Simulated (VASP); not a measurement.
# Al (R-3m) in VASP: relaxation of cell and atoms with PBEsol

Aim: the relaxation of cell and atoms of Al with PBEsol.

All numbers are computed with VASP 6.6.1; they aren't measurements. Logs are shortened: lines on timing, memory, paths and dates and some standing lists are left out, and cuts for length are marked.

## Step 1: The cell of the first run

Symmetry: R-3m, No. 166, trigonal system. The conventional cell has a = 2.851 Å, b = 2.851 Å, c = 20.863 Å, α = 90.00°, β = 90.00°, γ = 120.00°. Within 3.7 Å of Al (site symmetry -3m) lie 12 Al at 2.84 to 2.85 Å. Within 3.7 Å of Al (site symmetry 3m) lie 12 Al at 2.84 to 2.85 Å.

## Step 2: Relaxation of cell and atoms, PBEsol

INCAR reads:

```
SYSTEM = Al
PREC = Accurate ; ENCUT = 500
EDIFF = 1E-7 ; ISMEAR = 0
SIGMA = 0.1 ; LREAL = .FALSE.
LASPH = .TRUE. ; NELM = 120
ALGO = Normal ; ISIF = 3
LWAVE = .FALSE. ; LCHARG = .FALSE.
GGA = PS ; IBRION = 2
NSW = 65 ; EDIFFG = -0.01
GGA_COMPAT = .FALSE. ; NELMIN = 4
```

KPOINTS reads:

```
Automatic mesh
0
G
  18 18 3
  0 0 0
```

POSCAR reads:

```
Al
1.0
    2.8507880184      0.0000000000      0.0000000000
   -1.4253940092      2.4688548448      0.0000000000
    0.0000000000      0.0000000000     20.8633771600
Al
9
Direct
    0.0000000000      0.0000000000      0.0000000000
    0.3333333333      0.6666666667      0.1111111111
    0.0000000000      0.0000000000      0.2222222222
    0.3333333333      0.6666666667      0.3333333333
    0.6666666667      0.3333333333      0.4444444444
    0.3333333333      0.6666666667      0.5555555556
    0.6666666667      0.3333333333      0.6666666667
    0.0000000000      0.0000000000      0.7777777778
    0.6666666667      0.3333333333      0.8888888889
```

Potentials or basis: VASP PAW PBE potentials, release 64 (Al).

Command:

```bash
cat potpaw_PBE.64/Al/POTCAR > POTCAR
mpirun -np 1 vasp_std > vasp.out
```

OUTCAR:

```text
SYSTEM = Al
   PREC = Accurate
   ENCUT = 500
   EDIFF = 1E-7
   ISMEAR = 0
   LREAL = .FALSE.
   LASPH = .TRUE.
   NELM = 120
   ISIF = 3
   GGA = PS
   IBRION = 2
   NSW = 65
   EDIFFG = -0.01
   NELMIN = 4

 ion  position               nearest neighbor table
   1  0.000  0.000  0.000-   2 2.84   9 2.84   9 2.84   2 2.84   9 2.84   2 2.84
   2  0.333  0.667  0.111-   1 2.84   3 2.84   1 2.84   3 2.84   1 2.84   3 2.84
   3  0.000  0.000  0.222-   4 2.84   2 2.84   4 2.84   2 2.84   4 2.84   2 2.84
   4  0.333  0.667  0.333-   3 2.84   5 2.84   5 2.84   3 2.84   3 2.84   5 2.84
   5  0.667  0.333  0.444-   4 2.84   4 2.84   4 2.84   6 2.84   6 2.84   6 2.84
   6  0.333  0.667  0.556-   7 2.84   7 2.84   7 2.84   5 2.84   5 2.84   5 2.84
   7  0.667  0.333  0.667-   8 2.84   6 2.84   6 2.84   8 2.84   8 2.84   6 2.84
   8  0.000  0.000  0.778-   7 2.84   9 2.84   7 2.84   9 2.84   7 2.84   9 2.84
   9  0.667  0.333  0.889-   1 2.84   8 2.84   1 2.84   8 2.84   1 2.84   8 2.84

  LATTYP: Found a hexagonal cell.
 ALAT       =     2.8507880184
 C/A-ratio  =     7.3184596769

  Lattice vectors:

 A1 = (   2.8507880184,   0.0000000000,   0.0000000000)
 A2 = (  -1.4253940092,   2.4688548448,   0.0000000000)
 A3 = (   0.0000000000,   0.0000000000,  20.8633771600)

Analysis of symmetry for initial positions (statically):
=====================================================================
 Subroutine PRICEL returns following result:

  LATTYP: Found a trigonal (rhomboedric) cell.
 ALAT       =     7.1465724761
 COS(alpha) =     0.9204382643

  Lattice vectors:

 A1 = (  -1.4253940091,   0.8229516149,  -6.9544590526)
 A2 = (   1.4253940089,   0.8229516151,  -6.9544590547)
 A3 = (   0.0000000001,  -1.6459032299,  -6.9544590526)

   3 primitive cells build up your supercell.

 Routine SETGRP: Setting up the symmetry group for a
 hexagonal supercell.

 Subroutine GETGRP returns: Found 12 space group operations
 (whereof 12 operations were pure point group operations)
 out of a pool of 24 trial point group operations.

The static configuration has the point symmetry D_3d.

Analysis of symmetry for dynamics (positions and initial velocities):
=====================================================================
 Subroutine PRICEL returns following result:

  LATTYP: Found a trigonal (rhomboedric) cell.
 ALAT       =     7.1465724761
 COS(alpha) =     0.9204382643

  Lattice vectors:

 A1 = (  -1.4253940091,   0.8229516149,  -6.9544590526)
 A2 = (   1.4253940089,   0.8229516151,  -6.9544590547)
 A3 = (   0.0000000001,  -1.6459032299,  -6.9544590526)

   3 primitive cells build up your supercell.

 Routine SETGRP: Setting up the symmetry group for a
 hexagonal supercell.

 Subroutine GETGRP returns: Found 12 space group operations
 (whereof 12 operations were pure point group operations)
 out of a pool of 24 trial point group operations.

The dynamic configuration has the point symmetry D_3d.

 Subroutine INISYM returns: Found 12 space group operations
 (whereof 12 operations are pure point group operations),
 and found     3 'primitive' translations

----------------------------------------------------------------------------------------

                                     Primitive cell

  volume of cell :      48.9467

  direct lattice vectors                    reciprocal lattice vectors
    -1.425394009  0.822951615 -6.954459053    -0.350780203  0.202523045 -0.047930879
     1.425394009  0.822951615 -6.954459055     0.350780203  0.202523045 -0.047930879
     0.000000000 -1.645903230 -6.954459053    -0.000000000 -0.405046089 -0.047930879

  length of vectors
     7.146572476  7.146572478  7.146572476     0.407872166  0.407872166  0.407872166

  position of ions in fractional coordinates (direct lattice)
     0.000000000  0.000000000  0.000000000
     0.222222222  0.222222222  0.222222222
     0.777777778  0.777777778  0.777777778

  ion indices of the primitive-cell ions
   primitive index   ion index
                 1           1
                 2           8
                 3           3

----------------------------------------------------------------------------------------

 KPOINTS: Automatic mesh

Automatic generation of k-mesh.
 Grid dimensions read from file:
 generate k-points for:   18   18    3

 Generating k-lattice:

  Cartesian coordinates                     Fractional coordinates (reciprocal lattice)
     0.019487789  0.011251280  0.000000000     0.055555556 -0.000000000  0.000000000
     0.000000000  0.022502561  0.000000000     0.000000000  0.055555556  0.000000000
     0.000000000  0.000000000  0.015976960     0.000000000  0.000000000  0.333333333

  Length of vectors
     0.022502561  0.022502561  0.015976960

  Shift w.r.t. Gamma in fractional coordinates (k-lattice)
     0.000000000  0.000000000  0.000000000

 Subroutine IBZKPT returns following result:
 ===========================================

 Found    101 irreducible k-points:

 Following reciprocal coordinates:
            Coordinates               Weight
  0.000000  0.000000  0.000000      1.000000
  0.055556 -0.000000  0.000000      6.000000
  0.111111 -0.000000  0.000000      6.000000
  0.166667 -0.000000  0.000000      6.000000
  0.222222  0.000000  0.000000      6.000000
  0.277778 -0.000000  0.000000      6.000000
[... 16 lines left out ...]
  0.333333  0.111111  0.000000     12.000000
  0.388889  0.111111  0.000000     12.000000
 [... further k-points ...]
   k-points           NKPTS =    101   k-points in BZ     NKDIM =    101   number of bands    NBANDS=     18
   number of dos      NEDOS =    301   number of ions     NIONS =      9
   total plane-waves  NPLWV =  92160
   dimension x,y,z NGX =    24 NGY =   24 NGZ =  160
   dimension x,y,z NGXF=    48 NGYF=   48 NGZF=  320
   ions per type =               9
   NGX,Y,Z   is equivalent  to a cutoff of  14.00, 14.00, 12.75 a.u.
   NGXF,Y,Z  is equivalent  to a cutoff of  27.99, 27.99, 25.50 a.u.
 SYSTEM =  Al
   PREC   = accura    normal or accurate (medium, high low for compatibility)
   ISTART =      0    job   : 0-new  1-cont  2-samecut
   ICHARG =      2    charge: 1-file 2-atom 10-const
   ISPIN  =      1    spin polarized calculation?
   LNONCOLLINEAR =      F non collinear calculations
   LSORBIT =      F    spin-orbit coupling
   LASPH  =      T    aspherical Exc in radial PAW
   ENCUT  =  500.0 eV  36.75 Ry    6.06 a.u.   5.20  5.20 38.04*2*pi/ulx,y,z
   NELM   =    120;   NELMIN=  4; NELMDL= -5     # of ELM steps
   EDIFF  = 0.1E-06   stopping-criterion for ELM
   LREAL  =      F    real-space projection
   EDIFFG = -.1E-01   stopping-criterion for IOM
   NSW    =     65    number of steps for IOM
   IBRION =      2    ionic relax: 0-MD 1-quasi-New 2-CG
   NFREE  =      1    steps in history (QN), initial steepest desc. (CG)
   ISIF   =      3    stress and relaxation
   ISYM   =      2    0-nonsym 1-usesym 2-fastsym
   POTIM  = 0.5000    time-step for ionic-motion
   TEBEG  =    0.0;   TEEND  =   0.0 temperature during run
   PSTRESS=    0.0 pullay stress
   NELECT =      27.0000    total number of electrons
   NUPDOWN=      -1.0000    fix difference up-down
   EMIN   =  10.00;   EMAX   =-10.00  energy-range for DOS
   EFERMI =   0.00;   METHOD = LEGACY
   ISMEAR =     0;   SIGMA  =   0.10  broadening in eV -4-tet -1-fermi 0-gaus
   EFERMI_NEDOS =   21; number of points for ismear=-14 and -15
   IALGO  =     38    algorithm
   IMIX   =      4    mixing-type and parameters
     AMIX     =   0.40;   BMIX     =  1.00
     AMIX_MAG =   1.60;   BMIX_MAG =  1.00
  volume/ion in A,a.u.               =      16.32       110.10
  Fermi-wavevector in a.u.,A,eV,Ry     =   0.930924  1.759192 11.791083  0.866620
  Thomas-Fermi vector in A             =   2.057364
   LORBIT       =      0    0 simple, 1 ext, 2 COOP (PROOUT), +10 PAW based schemes
   GGA     = PS    functional components
   LHFCALC =     F    Hartree Fock is set to
   AEXX    =    0.0000 exact exchange contribution
   IVDW    =     0    specifies the selected vdW correction
   LEPSILON=     F    determine dielectric tensor
   LRPA    =     F    only Hartree local field effects (RPA)
 conjugate gradient relaxation of ions
 non-spin polarized calculation
 Gauss-broadening in eV      SIGMA  =   0.10
  energy-cutoff  :      500.00
  volume of cell :      146.84
 maximum number of plane-waves:      3763
 NGX is ok and might be reduce to    24
   NGX = 11   NGY = 11   NGZ = 77

--------------------------------------- Ionic step        1  -------------------------------------------

 number of electron      27.0000000 magnetization

 Free energy of the ion-electron system (eV)
  ---------------------------------------------------
  ext. energy  EPLUGINS =         0.00000000
  ---------------------------------------------------
  free energy    TOTEN  =       -36.65480970 eV

  energy without entropy =      -36.63899326  energy(sigma->0) =      -36.64690148

------------------------ aborting loop because EDIFF is reached ----------------------------------------

  FORCE on cell =-STRESS in cart. coord.  units (eV):
  Direction    XX          YY          ZZ          XY          YZ          ZX
  --------------------------------------------------------------------------------------
  -------------------------------------------------------------------------------------
  Total       -0.5985885     -0.5985885      0.8551514     -0.0000000      0.0000000     -0.0000000
  in kB       -6.5312129     -6.5312129      9.3305775     -0.0000000      0.0000000     -0.0000000
  external PRESSURE =      -1.2439495 kB  Pullay stress =       0.0000000 kB
[... 157 lines left out ...]
  energy  without entropy=      -36.6483978394  energy(sigma->0) =      -36.65583348

--------------------------------------- Ionic step        5  -------------------------------------------

 number of electron      27.0000000 magnetization

 Free energy of the ion-electron system (eV)
  ---------------------------------------------------
  ext. energy  EPLUGINS =         0.00000000
  ---------------------------------------------------
  free energy    TOTEN  =       -36.66351946 eV

  energy without entropy =      -36.64863417  energy(sigma->0) =      -36.65607681

 E-fermi :   8.0437     XC(G=0): -10.3001

 val. band max:        8.0250587053   @ k =   0.3333  -0.0000   0.0000
 cond. band min:       8.0444938242   @ k =  -0.0556   0.3333   0.3333
 fundamental gap:      0.0194351189
 Fermi energy:         8.0437201410

 k-point     1 :       0.0000    0.0000    0.0000
  band No.  band energies     occupation
      1      -3.1406      2.00000
      2      -2.8085      2.00000
      3      -2.8085      2.00000
      4      -1.8158      2.00000
      5      -1.8158      2.00000
      6      -0.1917      2.00000
[... 10 lines left out ...]
     17      16.6726      0.00000
     18      19.0396      0.00000
[... 466 lines left out ...]
      2       2.1608      2.00000
      3       2.1612      2.00000
      4       3.1059      2.00000
      5       3.1071      2.00000
      6       4.4229      2.00000
[... 10 lines left out ...]
     17       9.3866      0.00000
     18       9.4638      0.00000

 [... further k-points ...]

------------------------ aborting loop because EDIFF is reached ----------------------------------------

  FORCE on cell =-STRESS in cart. coord.  units (eV):
  Direction    XX          YY          ZZ          XY          YZ          ZX
  --------------------------------------------------------------------------------------
  -------------------------------------------------------------------------------------
  Total       -0.0645972     -0.0645972     -0.0727942     -0.0000000      0.0000000      0.0000000
  in kB       -0.7051324     -0.7051324     -0.7946102     -0.0000000      0.0000000      0.0000000
  external PRESSURE =      -0.7349583 kB  Pullay stress =       0.0000000 kB
[... 24 lines left out ...]
  FREE ENERGIE OF THE ION-ELECTRON SYSTEM (eV)
  ---------------------------------------------------
  free  energy   TOTEN  =       -36.6635194554 eV

  energy  without entropy=      -36.6486341670  energy(sigma->0) =      -36.65607681

 reached required accuracy - stopping structural energy minimisation
```

Run time: 34 min. Hardware: 1 thread of AMD EPYC 9755, shared host; peak memory 0.37 GiB.

Results:

```
Free energy                           : -36.6635 eV
Relaxed volume                        : 16.31 Å³/atom
Relaxed cell                          : a = 2.835 Å, b = 2.835 Å, c = 21.093 Å, α = 90.00°, β = 90.00°, γ = 120.00°
Space group after relaxing (to 0.1 Å) : R-3m (No. 166)
Energy gained by relaxing             : 1.0 meV/atom
Ionic steps                           : 5
Pressure after relaxing               : -0.1 GPa
Largest force after relaxing          : 0.007 eV/Å
```

Forces on the atoms (eV/Å):
```
Al   0.000  0.000  0.000
Al   0.000  0.000 -0.007
Al   0.000  0.000  0.007
Al   0.000  0.000  0.000
Al   0.000  0.000 -0.007
Al   0.000  0.000  0.007
Al   0.000  0.000  0.000
Al   0.000  0.000 -0.007
Al   0.000  0.000  0.007
```

Step by step:
```
step  energy change (eV)  largest force (eV/Å)  pressure (GPa)  volume (Å³)
   1              0.0000                0.0520           -0.12       146.84
   2             -0.0064                0.0325            0.03       146.57
   3             -0.0084                0.0168            0.17       146.33
   4             -0.0085                0.0135            0.20       146.28
   5             -0.0087                0.0067           -0.07       146.78
```

Final structure:
```
CELL_PARAMETERS angstrom
2.83463 0.00000 0.00000
-1.41731 2.45486 0.00000
0.00000 0.00000 21.09261
ATOMIC_POSITIONS crystal
Al 0.00000 0.00000 0.00000
Al 0.33333 0.66667 0.11082
Al 0.00000 0.00000 0.22251
Al 0.33333 0.66667 0.33333
Al 0.66667 0.33333 0.44416
Al 0.33333 0.66667 0.55584
Al 0.66667 0.33333 0.66667
Al 0.00000 0.00000 0.77749
Al 0.66667 0.33333 0.88918
```

Caveat: the highest band isn't always empty, so the run may have too few bands; the PAW data sets were made with another functional, which shifts forces and pressure a little.

Refining the calculation:

There is a warning in the output of the VASP run above:

```
Your highest band is occupied at some k-points! Unless you are
performing a calculation for an insulator or semiconductor, without
unoccupied bands, you have included TOO FEW BANDS!! Please increase
the parameter NBANDS in file INCAR to ensure that the highest band
is unoccupied at all k-points. It is always recommended to include
a few unoccupied bands to accelerate the convergence of
molecular-dynamics runs (even for insulators or semiconductors),
since the presence of unoccupied bands improves wavefunction
prediction and helps to suppress 'band-crossings'.
```

With 18 bands the highest one wasn't always empty. A run without an empty band can't tell whether further states should be occupied, and if they should, its results are off.

The run was repeated with this line in the INCAR, all else as before:

```
NBANDS = 26
```

The warning no longer appears.

|  | first run | second run |
| --- | --- | --- |
| energy per atom, σ → 0 (eV) | -4.0729 | -4.0732 |
| relaxed volume per atom (Å³) | 16.31 | 16.29 |
| relaxed length of the first cell vector (Å) | 2.835 | 2.837 |
| relaxed length of the third cell vector (Å) | 21.093 | 21.029 |

Here the values hardly move, which could only be known by checking.

Both runs used VASP 6.6.1, the later one in a build with local bug fixes. The second took 9.2 min on one core of an Intel Xeon Platinum 8259CL, on a shared host.
